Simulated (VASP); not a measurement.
MgO:

```
CELL_PARAMETERS angstrom
0.00000 2.13515 2.13515
2.13515 0.00000 2.13515
2.13515 2.13515 0.00000
ATOMIC_POSITIONS crystal
Mg 0.00000 0.00000 0.00000
O 0.51464 0.51464 0.48536
```

This cell differs from its parent crystal: all O atoms moved +0.062 Å, as atom 2 along Cartesian [0 0 1].

Base run:

- Program: VASP 6.6.1
- Functional: LDA
- Potentials or basis: VASP PAW LDA potentials, release 64 (Mg, O)
- Cutoff: 520 eV
- k mesh: 10 × 10 × 10
- Occupations: gaussian, width 0.05 eV
- Spin: no spin polarisation

Its results: band gap on the k mesh 4.26 eV, direct; pressure -12.9 GPa; largest force 0.262 eV/Å.

Problem. The run is repeated on the same cell with these changes: potentials or basis from VASP PAW LDA potentials, release 64 (Mg, O) to VASP PAW LDA potentials, release 64 (Mg_sv, O); cutoff from 520 eV to 600 eV; further incar settings from ALGO = Normal; EDIFF = 1e-06; NBANDS = 11 to ALGO = Normal; EDIFF = 1e-06; NBANDS = 15; valence electrons from 8 to 16. What comes out?

Solution. Band gap on the k mesh 4.29 eV, direct; pressure -11.1 GPa; largest force 0.267 eV/Å.

Caveats: the cutoff is under 1.25 times the usual one of these potentials, so pressure, stress and relaxed cells hold a basis-set (Pulay) error (some runs).


Checking the settings:

A setting needs another look in one of the VASP runs behind these results (MgO, LDA, 10×10×10 mesh, Mg_sv). ENCUT = 600 eV leaves little margin over the default cutoff (ENMAX) of the Mg_sv potential. An incomplete basis shows most in the stress, where it acts as a false pressure (Pulay stress), and so also in a relaxed cell. The usual choice for stresses is about 1.3 times the largest ENMAX.

The run was repeated with this line in the INCAR, all else as before:

```
ENCUT = 650
```

|  | first run | second run |
| --- | --- | --- |
| pressure (GPa) | -11.11 | -11.45 |
| gap on the k mesh (eV) | 4.29 | 4.29 |
| largest force on an atom (eV/Å) | 0.267 | 0.266 |

With the change the pressure falls by 0.34 GPa. As far as this setting goes, the second run's values are the better ones. The other settings and the input cell are as before, and weren't tested.

Both runs used VASP 6.6.1, the later one in a build with local bug fixes that don't change this comparison. The second took 15 s on one core of an Intel Xeon 6975P-C, on a shared host.

Launch command of the runs:

```sh
mpirun -np 1 vasp_std > vasp.out
```
